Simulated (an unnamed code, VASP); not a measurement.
**Two plane-wave programs on InAs3**

The input INCAR:

```
SYSTEM = InAs3
ALGO = Normal ; EDIFF = 1E-7
EDIFFG = -0.04 ; ENCUT = 500
GGA = PE ; GGA_COMPAT = .False.
IBRION = 2 ; ISIF = 3
ISMEAR = 0 ; LASPH = .True.
LCHARG = .False. ; LREAL = .False.
LWAVE = .False. ; NELM = 120
NELMIN = 4 ; NSW = 90
PREC = Accurate ; SIGMA = 0.1
```

File KPOINTS:

```
k-points
0
Gamma
  4 4 4
  0 0 0
```

Contents of POSCAR:

```
InAs3
1.0
    0.0000000000      3.6711602542      3.6711602542
    3.6711602542      0.0000000000      3.6711602542
    3.6711602542      3.6711602542      0.0000000000
In As
1 3
Direct
    0.0000000000      0.0000000000      0.0000000000
    0.5000000000      0.5000000000      0.5000000000
    0.2500000000      0.2500000000      0.2500000000
    0.7500000000      0.7500000000      0.7500000000
```

Input for the unnamed code:

```yaml
crystal:
  lattice:
    - [0.0, 3.6711602542, 3.6711602542]
    - [3.6711602542, 0.0, 3.6711602542]
    - [3.6711602542, 3.6711602542, 0.0]
  atoms:
    - { symbol: In, position: [0.0, 0.0, 0.0] }
    - { symbol: As, position: [0.5, 0.5, 0.5] }
    - { symbol: As, position: [0.25, 0.25, 0.25] }
    - { symbol: As, position: [0.75, 0.75, 0.75] }
basis:
  ecutwfc: 420
kpoints:
  mp_grid: { grid: [4, 4, 4] }
hamiltonian:
  xc: pbe
scf:
  occupations: { method: gaussian, width: 0.1 }
  lower_state_search: "off"
output:
  forces: true
  stress: true
  eigenvalues: true
relax:
  adjacent_minimum: "off"
  f_tol: 0.04
  max_steps: 70
  cell: { stress_tol: 0.4 }
```

Alike in both runs: task relaxation of cell and atoms; functional PBE; k mesh 4 × 4 × 4; occupations gaussian, width 0.1 eV; no spin polarisation.

```csv
,VASP,unnamed code
version,VASP 6.6.1,unnamed code
potentials or method,"VASP PAW PBE potentials, release 64 (In_d, As), cutoff 500 eV","scalar-relativistic, plane waves, PAW"
valence electrons in the cell,28,58
```

VASP gave:

```
gap on the k mesh at the Fermi level, each at its own relaxed structure (eV) : none
relaxed volume (Å³/atom)                                                     : 20.49
relaxed length of the cell vector where the two differ most (Å)              : 4.876
```

**Question.** Which values does the unnamed code return?

**Answer.** gap on the k mesh at the Fermi level, each at its own relaxed structure (eV): none; relaxed volume (Å³/atom): 20.52; relaxed length of the cell vector where the two differ most (Å): 4.878.

A gap of «none» marks a metal or a gap that the smearing closes. VASP's potentials hold 28 valence electrons a cell and the unnamed code's 58, so a difference there can come from the potentials and not from the codes.

The k mesh is coarse, so the values compare programs but aren't converged. Noted on VASP's run: the volume moved by over 15 %; too few bands were computed for a metal, which may touch its energy and stress.

Run times:

|  | unnamed code | VASP |
| --- | --- | --- |
| wall time | 12 s | not given |
| run on | 1 thread | 1 core |
| processor | Intel Xeon Platinum 8259CL (Skylake/Cascade Lake) | AMD EPYC 9R45 (Zen 5) |
| launch command | `dft run input.yaml --threads 1 --pin off --max-ram 2560MiB --backend cpu --events-out ev --progress --plain --runs-dir out` | `mpirun -np 1 vasp_std > vasp.out` |

Each run was timed once on a host shared with other jobs, which can slow it. The unnamed code's time covers its whole relaxation, of 5 steps. The unnamed code was a development build.

A second look at the settings:

There is a warning in the output of the VASP run above:

```
Your highest band is occupied at some k-points! Unless you are
performing a calculation for an insulator or semiconductor, without
unoccupied bands, you have included TOO FEW BANDS!! Please increase
the parameter NBANDS in file INCAR to ensure that the highest band
is unoccupied at all k-points. It is always recommended to include
a few unoccupied bands to accelerate the convergence of
molecular-dynamics runs (even for insulators or semiconductors),
since the presence of unoccupied bands improves wavefunction
prediction and helps to suppress 'band-crossings'.
```

With 18 bands the highest one wasn't always empty. A run without an empty band can't tell whether further states should be occupied, and if they should, its results are off.

So the calculation was run again with this line in the INCAR, all else as before:

```
NBANDS = 26
```

The warning no longer appears.

|  | first run | second run |
| --- | --- | --- |
| relaxed volume per atom (Å³) | 20.49 | 20.49 |
| relaxed length of the first cell vector (Å) | 4.876 | 4.876 |

Here the values hardly move, which could only be known by checking.

Both runs used VASP 6.6.1, the later one in a build with local bug fixes.
